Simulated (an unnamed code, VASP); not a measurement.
**Si5Ge in VASP and in the unnamed code**

```
Si Ge
1.0
     2.83720    0.00000    0.00000
     0.00000    3.68461    0.00000
     0.00000    0.00000    8.89583
Si Ge
5 1
Direct
  0.00000 0.00000 0.85139
  0.50000 0.50000 0.00000
  0.00000 0.00000 0.14861
  0.50000 0.50000 0.29963
  0.50000 0.50000 0.70037
  0.00000 0.00000 0.50000
```

Alike in both runs: task relaxation of cell and atoms; functional PBE; k mesh 6 × 6 × 2; occupations gaussian, width 0.1 eV; no spin polarisation.

|  | VASP | unnamed code |
| --- | --- | --- |
| version | VASP 6.6.1 | unnamed code |
| potentials or method | VASP PAW PBE potentials, release 64 (Si, Ge_d), cutoff 600 eV | scalar-relativistic, plane waves, PAW |
| valence electrons in the cell | 34 | 34 |

```csv
,VASP,unnamed code,unnamed code less VASP
"gap on the k mesh at the Fermi level, each at its own relaxed structure (eV)",none,none,-
relaxed volume (Å³/atom),15.60,15.57,-0.028
relaxed cell length with the largest relative difference (Å),8.927,8.918,-0.0097
```

A gap of «none» marks a metal or a gap that the smearing closes.

The k mesh is coarse, so the values compare programs but aren't converged. Noted on VASP's run: too few bands were computed for a metal, which may touch its energy and stress.

How long it took:

|  | VASP | unnamed code |
| --- | --- | --- |
| wall time | not given | 48 s |
| run on | 1 core | 1 thread |
| processor | Intel Xeon 6975P-C | AMD EPYC (Zen 3) |
| launch command | `mpirun -np 1 vasp_std > vasp.out` | `dft run input.yaml --threads 1 --pin off --max-ram 2560MiB --backend cpu --events-out ev --progress --plain --runs-dir out` |

Each time is that of a single run on a shared host, so it is rough. The unnamed code's time covers its whole relaxation, of 8 steps. The unnamed code was a development build.

Refining the calculation:

There is a warning in the output of the VASP run above:

```
Your highest band is occupied at some k-points! Unless you are
performing a calculation for an insulator or semiconductor, without
unoccupied bands, you have included TOO FEW BANDS!! Please increase
the parameter NBANDS in file INCAR to ensure that the highest band
is unoccupied at all k-points. It is always recommended to include
a few unoccupied bands to accelerate the convergence of
molecular-dynamics runs (even for insulators or semiconductors),
since the presence of unoccupied bands improves wavefunction
prediction and helps to suppress 'band-crossings'.
```

With 21 bands the highest one wasn't always empty. A run without an empty band can't tell whether further states should be occupied, and if they should, its results are off.

The run was repeated with this line in the INCAR, and nothing else changed:

```
NBANDS = 30
```

The warning no longer appears.

|  | first run | second run |
| --- | --- | --- |
| relaxed volume per atom (Å³) | 15.60 | 15.60 |
| relaxed length of the third cell vector (Å) | 8.927 | 8.928 |

Here the values hardly move, which could only be known by checking.

Both runs used VASP 6.6.1, the later one in a build with local bug fixes.
